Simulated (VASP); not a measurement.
# Rb2NaRhF6 (Fm-3m) in VASP: further runs, part 2 of 2

VASP 6.6.1.

## (3) Single point, r2SCAN

The input, POSCAR:

```
Rb2NaRhF6
1.0
    0.0000000000      4.2347275876      4.2347275876
    4.2347275876      0.0000000000      4.2347275876
    4.2347275876      4.2347275876      0.0000000000
Na Rh Rb F
1 1 2 6
Direct
    0.5000000000      0.5000000000      0.5000000000
    0.0000000000      0.0000000000      0.0000000000
    0.2500000000      0.2500000000      0.2500000000
    0.7500000000      0.7500000000      0.7500000000
    0.7653372735      0.2346627265      0.2346627265
    0.2346627265      0.7653372735      0.2346627265
    0.2346627265      0.7653372735      0.7653372735
    0.7653372735      0.2346627265      0.7653372735
    0.2346627265      0.2346627265      0.7653372735
    0.7653372735      0.7653372735      0.2346627265
```

The input, INCAR.step1:

```
PREC     = Accurate       # precision mode
ENCUT    = 660            # plane-wave cutoff, eV
ISMEAR   = -1             # smearing method
SIGMA    = 0.1            # smearing width, eV
LREAL    = F              # projectors in reciprocal space
LASPH    = T              # aspherical terms in the spheres
NELM     = 120            # most SCF steps
NBANDS   = 54             # bands
GGA      = PE             # functional
ALGO     = Normal         # electronic algorithm
EDIFF    = 1E-5           # SCF threshold, eV
LWAVE    = T              # write WAVECAR
LCHARG   = F              # write CHGCAR
GGA_COMPAT= F
```

The input, INCAR.step2:

```
PREC     = Accurate       # precision mode
ENCUT    = 660            # plane-wave cutoff, eV
EDIFF    = 1E-6           # SCF threshold, eV
ISMEAR   = -1             # smearing method
SIGMA    = 0.1            # smearing width, eV
LREAL    = F              # projectors in reciprocal space
LASPH    = T              # aspherical terms in the spheres
NELM     = 120            # most SCF steps
ALGO     = Normal         # electronic algorithm
ISIF     = 2              # what is computed and relaxed
LWAVE    = F              # write WAVECAR
LCHARG   = F              # write CHGCAR
METAGGA  = R2SCAN         # meta-GGA
LMIXTAU  = T            
NBANDS   = 54             # bands
ISTART   = 1            
GGA_COMPAT= F
```

The input, KPOINTS:

```
Automatic mesh
0
Gamma
  6 6 6
```

Potentials or basis: VASP PAW PBE potentials, release 64 (Na_sv, Rh_sv_GW, Rb_sv, F).

Launch:

```bash
$ cat potpaw_PBE.64/Na_sv/POTCAR potpaw_PBE.64/Rh_sv_GW/POTCAR potpaw_PBE.64/Rb_sv/POTCAR potpaw_PBE.64/F/POTCAR > POTCAR
$ cp INCAR.step1 INCAR
$ mpirun -np 1 vasp_std > vasp.out
$ cp INCAR.step2 INCAR
$ mpirun -np 1 vasp_std > vasp.out
```

OUTCAR:

```text
PREC = Accurate
   ENCUT = 660
   EDIFF = 1E-6
   ISMEAR = -1
   LREAL = F
   LASPH = T
   NELM = 120
   ISIF = 2
   METAGGA = R2SCAN
   ISTART = 1

 ion  position               nearest neighbor table
   1  0.500  0.500  0.500-   3 3.67   3 3.67   3 3.67   3 3.67   4 3.67   4 3.67   4 3.67   4 3.67

   2  0.000  0.000  0.000-   5 1.99   6 1.99   7 1.99   8 1.99   9 1.99  10 1.99   4 3.67   4 3.67
                             3 3.67   4 3.67   4 3.67   3 3.67   3 3.67   3 3.67
   3  0.250  0.250  0.250-   5 3.00   8 3.00  10 3.00   6 3.00   7 3.00  10 3.00   7 3.00   8 3.00
                             9 3.00   5 3.00   6 3.00   9 3.00   1 3.67   2 3.67   2 3.67   2 3.67
   4  0.750  0.750  0.750-   7 3.00   8 3.00  10 3.00   5 3.00   6 3.00  10 3.00   5 3.00   8 3.00
                             9 3.00   6 3.00   7 3.00   9 3.00   2 3.67   1 3.67   1 3.67   2 3.67
   5  0.765  0.235  0.235-   2 1.99   4 3.00   4 3.00   3 3.00   3 3.00
   6  0.235  0.765  0.235-   2 1.99   4 3.00   4 3.00   3 3.00   3 3.00
   7  0.235  0.765  0.765-   2 1.99   4 3.00   4 3.00   3 3.00   3 3.00
   8  0.765  0.235  0.765-   2 1.99   4 3.00   4 3.00   3 3.00   3 3.00
   9  0.235  0.235  0.765-   2 1.99   4 3.00   4 3.00   3 3.00   3 3.00
[... 1107 lines left out ...]
     53      11.1671      0.00000
     54      11.1854      0.00000

------------------------ aborting loop because EDIFF is reached ----------------------------------------

  FORCE on cell =-STRESS in cart. coord.  units (eV):
  Direction    XX          YY          ZZ          XY          YZ          ZX
  --------------------------------------------------------------------------------------
  -------------------------------------------------------------------------------------
  Total       -0.8427019     -0.8427019     -0.8427019     -0.0000000      0.0000000     -0.0000000
  in kB       -8.8895164     -8.8895164     -8.8895164     -0.0000000      0.0000000     -0.0000000
  external PRESSURE =      -8.8895164 kB  Pullay stress =       0.0000000 kB

 VOLUME and BASIS-vectors are now :
 -----------------------------------------------------------------------------
  energy-cutoff  :      660.00
  volume of cell :      151.88
      direct lattice vectors                 reciprocal lattice vectors
     0.000000000  4.234727588  4.234727588    -0.118071349  0.118071349  0.118071349
     4.234727588  0.000000000  4.234727588     0.118071349 -0.118071349  0.118071349
     4.234727588  4.234727588  0.000000000     0.118071349  0.118071349 -0.118071349

 POSITION                                       TOTAL-FORCE (eV/Angst)
 -----------------------------------------------------------------------------------
      4.23473      4.23473      4.23473         0.000000      0.000000      0.000000
      0.00000      0.00000      0.00000         0.000000      0.000000      0.000000
      2.11736      2.11736      2.11736         0.000000      0.000000      0.000000
      6.35209      6.35209      6.35209         0.000000      0.000000     -0.000000
      1.98747      4.23473      4.23473         0.021658      0.000000      0.000000
      4.23473      1.98747      4.23473         0.000000      0.021658      0.000000
      6.48199      4.23473      4.23473        -0.021658      0.000000      0.000000
      4.23473      6.48199      4.23473         0.000000     -0.021658      0.000000
      4.23473      4.23473      1.98747         0.000000      0.000000      0.021658
      4.23473      4.23473      6.48199         0.000000      0.000000     -0.021658
 -----------------------------------------------------------------------------------
    total drift:                               -0.000000     -0.000000     -0.000000

  FREE ENERGIE OF THE ION-ELECTRON SYSTEM (eV)
  ---------------------------------------------------
  free  energy   TOTEN  =       -99.9073531771 eV

  energy  without entropy=      -99.9073454748  energy(sigma->0) =      -99.90734933
```

OSZICAR.step1:

```text
N       E                     dE             d eps       ncg     rms          rms(c)
DAV:   1     0.100135809511E+04    0.10014E+04   -0.54688E+04  1728   0.193E+03
DAV:   2     0.416430949287E+02   -0.95972E+03   -0.91961E+03  2032   0.564E+02
DAV:   3    -0.510838673759E+02   -0.92727E+02   -0.91648E+02  2784   0.179E+02
DAV:   4    -0.542489883519E+02   -0.31651E+01   -0.31359E+01  2632   0.286E+01
DAV:   5    -0.544859971953E+02   -0.23701E+00   -0.23660E+00  2786   0.701E+00    0.381E+01
DAV:   6    -0.447376078612E+02    0.97484E+01   -0.48515E+01  2308   0.467E+01    0.329E+01
DAV:   7    -0.443802373234E+02    0.35737E+00   -0.37107E+00  2404   0.184E+01    0.248E+01
DAV:   8    -0.443465494342E+02    0.33688E-01   -0.69665E-01  2288   0.583E+00    0.419E+00
DAV:   9    -0.443200093096E+02    0.26540E-01   -0.84600E-02  2386   0.218E+00    0.528E-01
DAV:  10    -0.443187416828E+02    0.12676E-02   -0.16658E-02  2384   0.706E-01    0.190E-01
DAV:  11    -0.443190296199E+02   -0.28794E-03   -0.30769E-03  2442   0.347E-01    0.146E-01
DAV:  12    -0.443190883424E+02   -0.58722E-04   -0.47153E-04  2306   0.134E-01    0.420E-02
DAV:  13    -0.443191017172E+02   -0.13375E-04   -0.13039E-04  2554   0.727E-02    0.194E-02
DAV:  14    -0.443191060778E+02   -0.43606E-05   -0.81715E-06  1348   0.191E-02
   1 F= -.44319106E+02 E0= -.44319049E+02  d E =-.114404E-03
```

It took 10 min on 1 thread of Intel Xeon Platinum 8488C (Sapphire Rapids), shared host; peak memory 0.5 GiB.

What came out:

| Property | Result |
| --- | --- |
| Free energy | -99.9074 eV |
| Largest force | 0.022 eV/Å |
| Band gap on the k mesh | 2.59 eV |

Forces in eV/Å, atoms in the order of the input:
```
Na   0.000  0.000  0.000
Rh   0.000  0.000  0.000
Rb   0.000  0.000  0.000
Rb   0.000  0.000  0.000
F    0.022  0.000  0.000
F    0.000  0.022  0.000
F   -0.022  0.000  0.000
F    0.000 -0.022  0.000
F    0.000  0.000  0.022
F    0.000  0.000 -0.022
```

Levels at points of the mesh, in eV from the valence-band top:
```csv
k point,band 39,band 40,band 41,band 42,band 43,band 44,band 45,band 46,band 47,band 48
"(0.00, 0.00, 0.00)",-2.89,-2.89,-0.16,-0.16,-0.16,2.99,2.99,5.35,7.73,7.73
"(0.50, 0.00, 0.00)",-3.11,-3.04,-0.13,-0.08,-0.08,2.91,2.91,7.53,7.65,9.17
"(0.50, 0.50, 0.00)",-3.29,-2.90,-0.21,0.00,0.00,2.59,3.01,7.67,8.56,8.63
```

Caveat: the cutoff is under 1.25 times the usual one of these potentials, so pressure, stress and relaxed cells hold a basis-set (Pulay) error; the PAW data sets were made with another functional, which shifts forces and pressure a little. A k mesh can miss the band edges.

A closer look at the VASP input:

A setting needs another look in one of the VASP runs behind these results (Rb2NaRhF6, r2SCAN, 6×6×6 mesh, Na_sv Rh_sv_GW Rb_sv). ENCUT = 660 eV leaves little margin over the default cutoff (ENMAX) of the Na_sv potential. An incomplete basis shows most in the stress, where it acts as a false pressure (Pulay stress), and so also in a relaxed cell. The usual choice for stresses is about 1.3 times the largest ENMAX.

The run was repeated with this line in the INCAR, all else as before:

```
ENCUT = 840
```

|  | first run | second run |
| --- | --- | --- |
| pressure (GPa) | -0.89 | 0.01 |
| gap on the k mesh (eV) | 2.59 | 2.59 |
| largest force on an atom (eV/Å) | 0.022 | 0.015 |

With the change the pressure rises by 0.90 GPa. As far as this setting goes, the second run's values are the better ones. The other settings and the input cell are as before, and weren't tested.

Both runs used VASP 6.6.1, the later one in a build with local bug fixes that don't change this comparison. The second took 15 min on one core of an Intel Xeon 6975P-C, on a shared host.
